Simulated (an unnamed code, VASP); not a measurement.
# ZrSe2: VASP beside the unnamed code

Aim: how closely do two programs agree when they are given the same cell, functional and k mesh? Of the first pair: The structure shown is the start of the unnamed-code relaxation below; VASP solves that cell, so the two are compared at the walk's first step.

Program: the unnamed code. Level of theory: plane waves, with VASP 6.6.1 beside it; PBE. Results are calculated unless marked as measured.

## (1) The starting structure

The cell holds 3 atoms: 1 Zr and 2 Se. Cell: a = 3.655 Å, b = 3.655 Å, c = 30.136 Å, α = 90.0°, β = 90.0°, γ = 120.0°. Vacuum lies along c. The height across the vacuum is the one that the program set for its solve, not the one typed.

## (2) the unnamed code: relaxation, PBE

The unnamed code runs on its default PAW (the set named soft_2) files.

The two programs are compared at the cell with which this relaxation starts, whose forces are those of its first step.

The input, input.yaml:

```yaml
crystal:
  lattice:
    - [3.65534, 0.0, 0.0]
    - [-1.82767, 3.1656173, 0.0]
    - [0.0, 0.0, 19.0644416]
  atoms:
    - { symbol: Zr, position: [0.33333333, 0.66666667, 0.5] }
    - { symbol: Se, position: [0.0, 0.0, 0.58308312] }
    - { symbol: Se, position: [0.66666667, 0.33333333, 0.41691688] }
  periodic: [true, true, false]
kpoints:
  mp_grid: { grid: [8, 8, 1] }
scf:
  occupations: { method: fermi_dirac, width: 0.05 }
hamiltonian:
  xc: pbe
  pseudopotentials: { kind: paw }
output:
  forces: true
  stress: true
relax:
  f_tol: 0.02
  max_steps: 50
  cell: {}
```

The run is started by

```
dft run input.yaml --threads 4 --pin off --max-ram 8192MiB --backend cpu --events-out ev --progress --plain --runs-dir out
```

Numbers of over 12 decimals in the logs are rounded to 6 here.

What it wrote:

```text
Warning: crystal.periodic: the lattice vector that does not repeat stood 0.000° off the slab's normal, 19.064 Å along it as the deck builds it. The run solves the slab on a vector along the normal, 30.136 Å long, with every atom where it was (on the deck's vector they left 15.90 Å outside them, and the widest stretch free of ions among them is 1.58 Å). A fractional position that the run reports is one of the run's ce [...]
crystal.periodic: the lattice vector that does not repeat stood 0.000° off the slab's normal, 19.064 Å along it as the deck builds it. The run solves the slab on a vector along the normal, 30.136 Å long, with every atom where it was (on the deck's vector they left 15.90 Å outside them, and the widest stretch free of ions among them is 1.58 Å). A fractional position that the run reports is one of the run's cell, which [...]
Engine: dft, x86_64-unknown-linux-gnu
Pseudopotentials: kind: paw
Pseudopotential: Zr, paw, valence charge 12, recommended cutoff 420 eV (normal), Zr.paw
Pseudopotential: Se, paw, valence charge 16, recommended cutoff 420 eV (normal), Se.paw
Functional definition: PBE
  parameter kappa = 0.804
  parameter beta = 0.066725
  exchange = pbe_x(kappa = kappa, mu = beta*pi^2/3)
  correlation = pbe_c(beta = beta)
Crystal: 3 atoms, lattice volume = 348.713 Å³
Basis set: ecut = 420 eV, 6701 PW (Γ), exchange–correlation on 50×50×432 points (8 copies of the dense FFT grid, shifted against one another)
Bands: 27, of which v1, the nominal top of the filled ones, is band 22 counted from 1 (21 counted from 0)
Symmetry: 12 space group operations
Space group: P-3m1 (ITA 164), of the structure as read, at distance tolerance 7.0e-5 Å
k-points: 10 of 64
Non-local potential: Zr, projectors of the file, l = 0: 3, l = 1: 2, l = 2: 2, l = 3: 2
Non-local potential: Se, projectors of the file, l = 0: 2, l = 1: 2, l = 2: 3, l = 3: 1
PAW form: soft (Blöchl's): semilocal exchange-correlation on the pseudo side does not see the compensation charge
PAW one-centre angular grid: Zr, 590 points (default); XC on 64 Gauss nodes
PAW one-centre angular grid: Se, 590 points (default); XC on 64 Gauss nodes
Initial density: superposition of atomic densities (neutral atoms: chi_scale 0, normalization atom), corrected by the library's trained network
Initial wavefunctions: pseudopotential atomic-orbital guess
Functional: x = pbe(κ = 0.804, μ = 0.219515), c = pbe(β = 0.066725)
SCF iter   1: F=—  HF=-15125.923137 eV  |F-HF|=—  |Δ(HF+E_count)|=         —  Δρ=6.20e-4  dr2=1.50e-3  ethr=1.77e-3  ⟨swp⟩=11.4  Hψ=1562  notcnv=0
preconditioner: auto → LDOS  [insulator: Δε(μ)=0.163 eV  Ē_g=8.160 eV  σ=0.050 eV  W_gap=0.66  n_scr=18 (ndim 8)  ℏωp=8.0 eV  f_vac=0.773  D(μ)=0.45/eV (n_scr^D=4)  ε∞_Penn≈2.0  β→1.0]
[...]
SCF iter   2: F=—  HF=-15126.057983 eV  |F-HF|=—  |Δ(HF+E_count)|=   5.53e-3  Δρ=1.47e-3  dr2=1.91e-2  ethr=3.06e-5  ⟨swp⟩=3.0  Hψ=541  notcnv=0
SCF iter   3: F=—  HF=-15126.054832 eV  |F-HF|=—  |Δ(HF+E_count)|=   3.15e-3  Δρ=6.94e-4  dr2=1.96e-3  ethr=1.20e-5  ⟨swp⟩=3.0  Hψ=496  notcnv=0
SCF iter   4: F=—  HF=-15126.054649 eV  |F-HF|=—  |Δ(HF+E_count)|=   1.83e-4  Δρ=1.78e-4  dr2=1.21e-4  ethr=1.23e-6  ⟨swp⟩=3.3  Hψ=560  notcnv=0
SCF iter   5: F=—  HF=-15126.054727 eV  |F-HF|=—  |Δ(HF+E_count)|=   7.79e-5  Δρ=4.51e-5  dr2=9.04e-6  ethr=7.60e-8  ⟨swp⟩=3.0  Hψ=555  notcnv=0
SCF iter   6: F=-15126.054729 eV  HF=-15126.054729 eV  |F-HF|=3.70e-7  |Δ(HF+E_count)|=   1.30e-6  Δρ=7.71e-6  dr2=2.64e-7  ethr=1.88e-10  ⟨swp⟩=5.2  Hψ=1493  notcnv=0
SCF 3 converged in 6 iterations: F = -15126.054729 eV  dr2 = 2.64e-7
relax step   3: F+E_penalty+E_count = -15126.05472900 eV  Δ(F+E_penalty+E_count) = -9.505e-2 eV  max|allowed force component| = 3.842e-3 eV/Å  Δτ_max = 0.1196 Å  P = -0.551 N/m  Ω = 382.474 Å³  energy of the carried Pulay correction = -7.854e-4 eV  fix = [c, alpha, beta]  reactions: c -0.000 N/m  (6 SCF iters, dr2 threshold 3.00e-7 eV, accepted)
[...]
relax step   4: F+E_penalty+E_count = -15126.05790832 eV  Δ(F+E_penalty+E_count) = -3.179e-3 eV  max|allowed force component| = 3.563e-3 eV/Å  Δτ_max = 0.0103 Å  P = -0.052 N/m  Ω = 377.596 Å³  energy of the carried Pulay correction = -6.764e-4 eV  fix = [c, alpha, beta]  reactions: c -0.000 N/m  (5 SCF iters, dr2 threshold 3.00e-7 eV, accepted)
[...]
relax step   5: F+E_penalty+E_count = -15126.05795798 eV  Δ(F+E_penalty+E_count) = -4.966e-5 eV  max|allowed force component| = 1.687e-4 eV/Å  Δτ_max = 0.0016 Å  P = -0.003 N/m  Ω = 377.049 Å³  energy of the carried Pulay correction = -6.641e-4 eV  fix = [c, alpha, beta]  reactions: c -0.000 N/m  (5 SCF iters, dr2 threshold 3.88e-9 eV, accepted)
[...]
relax step   6: F+E_penalty+E_count = -15126.05863685 eV  Δ(F+E_penalty+E_count) = -6.789e-4 eV  max|allowed force component| = 3.024e-4 eV/Å  Δτ_max = 0.0000 Å  P = -0.003 N/m  Ω = 377.049 Å³  fix = [c, alpha, beta]  reactions: c -0.000 N/m  stress off target by 3.00e-3 N/m on what of the cell is left free  SCF on the basis re-selected at this cell (its energy is not comparable with the rows above)  (8 SCF iters)
basis re-selected at this cell: Δ(F+E_penalty+E_count) = -6.789e-4 eV, ΔP = +0.000 N/m vs the last step (what re-selecting the basis moved, of the pressure what is left beyond the Pulay correction that the steps carried, after the strain that the cell walked since its last selection, with what the two solves' SCF thresholds leave and, on support functions, any second-order correction that the steps lacked; it is no measure of the basis error at this ecutwfc). The dense FFT grid was sized anew with the basis: this SCF ran on 27×27×216 points, the steps before it on 25×25×216, so part of this shift can come from that change (see relax.cell in the input reference). [rest of the remark cut]
SCF converged after 8 iterations
Free energy (F): -15126.058637 eV
Harris-Foulkes:  -15126.058637 eV  (|F-HF|=2.69e-10)
Internal energy: -15126.058299 eV  (E = F + TS)
E sigma→0 (E₀):  -15126.058468 eV
Entropy (-TS):   -0.000338 eV (-0.113 meV/atom)
Fermi energy:    -5.389884 eV
--- Per-component energies (eV) ---
  E_band       = -1523.581378
  E_kinetic    = 569.051856
  E_local      = -88036.418154  (includes V_loc(G=0)·N_el)
  E_nonlocal   = -1114.136129
  E_hartree    = 43543.077264
  E_xc         = -370.644424
  E_vxc        = -387.875534  (∫ρ·V_xc dr)
  E_paw        = -6775.271259  (= ΣΔE_a)
  E_vpaw       = 359.643569  (= ΣTr[D̂ρ^β])
  E_aug_tail   = -0.001169  (compensation charges beyond the density's cutoff)
  E_ewald      = 37058.283716
  E_smearing   = -0.000338  (= −TS)
  E_closure    = 0.000000  (closes the sum)
  Σ components = -15126.058637   (vs F -15126.058637, Δ=0.00e0)
--- Forces (eV/Å), atoms counted from 1 ---
  atom   1  Zr     0.00000000     0.00000000     0.00000000
  atom   2  Se     0.00000000     0.00000000    -0.00030238
  atom   3  Se    -0.00000000    -0.00000000     0.00030238
  max |Σ_I F_I| component: 4.63e-18 eV/Å
--- 2D stress c σ (N/m, compression-positive) ---
       -0.002999      -0.000000       0.000000
       -0.000000      -0.002999      -0.000000
        0.000000      -0.000000      -0.000000
  P = ½ c Tr σ = -0.0030 N/m
--- Relaxed structure (5 steps of the walk, 5 accepted, 1 SCFs on fresh bases) ---
  F+E_penalty+E_count = -15126.05863685 eV   max|allowed force component| = 3.024e-4 eV/Å   (the final SCF, on the basis selected at the relaxed cell)
  cell:  # Å, volume = 377.0488 Å³
    - [3.800954, 0.0, 0]
    - [-1.900477, 3.291723, 0]
    - [0, 0, 30.135733]
  atoms:
    - { symbol: Zr, position: [0.333333, 0.666667, 0.316310] }
    - { symbol: Se, position: [0, 0, 0.368772] }
    - { symbol: Se, position: [0.666667, 0.333333, 0.263848] }
```

Run time: 5.4 s. Hardware: 4 threads of AMD EPYC 9R45 (Zen 5), shared host; peak memory 0.79 GiB.

## (3) VASP: single point, PBE, start cell, pair 1

The same cell, functional, mesh and smearing now go to VASP, with its own data sets.

Lines of VASP's logs that name or quote its potential files are left out.

The input, INCAR:

```
SYSTEM = ZrSe2
PREC = Accurate
ENCUT = 400
EDIFF = 1E-06
NELM = 120
ISMEAR = -1
SIGMA = 0.05
LREAL = .FALSE.
ALGO = Normal
GGA = PE
NBANDS = 18
LASPH = .TRUE.
LORBIT = 11
LWAVE = .FALSE.
LCHARG = .FALSE.
ISIF = 2
LDIPOL = .TRUE.
IDIPOL = 3
DIPOL = 0.5 0.5 0.316
LVHAR = .TRUE.
GGA_COMPAT = .FALSE.
EFERMI = MIDGAP
NELMDL = -8
KPAR = 2
```

The input, POSCAR:

```
ZrSe2
1.0
    3.6553400000      0.0000000000      0.0000000000
   -1.8276700000      3.1656170000      0.0000000000
    0.0000000000      0.0000000000     30.1357330000
Zr Se
1 2
Direct
    0.3333334386      0.6666668773      0.3163095784
    0.0000000000      0.0000000000      0.3688695410
    0.6666667193      0.3333334386      0.2637496158
```

The input, KPOINTS:

```
Automatic mesh
0
Gamma
8 8 1
0 0 0
```

Potentials, in the order of the species: Zr_sv and Se (PBE family, release 64).

The run is started by

```
mpirun -np 2 vasp_std
```

What it wrote:

```text
[banner, memory and clock lines left out]
running    2 mpi-ranks, on    1 nodes
 distrk:  each k-point on    1 cores,    2 groups
 distr:  one band on    1 cores,    1 groups

 POSCAR found type information on POSCAR ZrSe
 POSCAR found :  2 types and       3 ions
 LDA part: xc-table for (Slater+PW92), standard interpolation
 POSCAR, INCAR and KPOINTS ok, starting setup
 FFT: planning ... GRIDC
 FFT: planning ... GRID_SOFT
 FFT: planning ... GRID
 WAVECAR not read
 entering main loop
       N       E                     dE             d eps       ncg     rms          rms(c)
DAV:   1     0.141395842588E+03    0.14140E+03   -0.92823E+03   472   0.800E+02
DAV:   2    -0.402286836316E+01   -0.14542E+03   -0.14164E+03   504   0.200E+02
DAV:   3    -0.203592656425E+02   -0.16336E+02   -0.16275E+02   654   0.587E+01
DAV:   4    -0.208456065578E+02   -0.48634E+00   -0.48559E+00   544   0.861E+00
DAV:   5    -0.208566736542E+02   -0.11067E-01   -0.11061E-01   576   0.132E+00
DAV:   6    -0.208568596479E+02   -0.18599E-03   -0.18594E-03   504   0.158E-01
DAV:   7    -0.208568660759E+02   -0.64280E-05   -0.64280E-05   568   0.257E-02
DAV:   8    -0.208568663463E+02   -0.27034E-06   -0.26980E-06   472   0.460E-03    0.150E+01
DAV:   9    -0.195350585396E+02    0.13218E+01   -0.46789E+00   390   0.121E+01    0.622E+00
DAV:  10    -0.194515269487E+02    0.83532E-01   -0.58436E-01   462   0.403E+00    0.215E+00
DAV:  11    -0.194513364426E+02    0.19051E-03   -0.80121E-02   496   0.161E+00    0.522E-01
DAV:  12    -0.194486645689E+02    0.26719E-02   -0.92799E-03   542   0.708E-01    0.174E-01
DAV:  13    -0.194475523589E+02    0.11122E-02   -0.13199E-03   526   0.236E-01    0.821E-02
DAV:  14    -0.194474988811E+02    0.53478E-04   -0.86872E-05   544   0.521E-02    0.343E-02
[...]
DAV:  18    -0.194479341788E+02   -0.16537E-03   -0.69380E-06   480   0.118E-02    0.742E-03
DAV:  19    -0.194479630025E+02   -0.28824E-04   -0.47610E-06   472   0.686E-03    0.592E-03
DAV:  20    -0.194480027335E+02   -0.39731E-04   -0.18166E-06   416   0.439E-03    0.780E-04
DAV:  21    -0.194480187952E+02   -0.16062E-04   -0.49046E-07   386   0.200E-03    0.151E-03
DAV:  22    -0.194480316932E+02   -0.12898E-04   -0.57442E-07   344   0.186E-03    0.664E-04
DAV:  23    -0.194480367973E+02   -0.51040E-05   -0.14411E-07   398   0.983E-04    0.192E-04
DAV:  24    -0.194480398865E+02   -0.30893E-05   -0.87257E-08   360   0.676E-04    0.588E-04
DAV:  25    -0.194480404794E+02   -0.59283E-06   -0.50013E-09   360   0.279E-04
   1 F= -.19448040E+02 E0= -.19446069E+02  d E =-.394394E-02
```

(Part 1 of 2 ends here.)

[Lines on the potential files, build, host, timing and source positions are cut from VASP's logs without a mark.]

[Logs are printed without paths, hosts, clocks, repeated set-up lines and the standing remarks that a program may print on its own settings, such as how far it seeks lower states.]

[Hosts, paths, dates, database ids (printed as entryN), source tags and the programs' standing remarks are cut or masked in the printed files.]
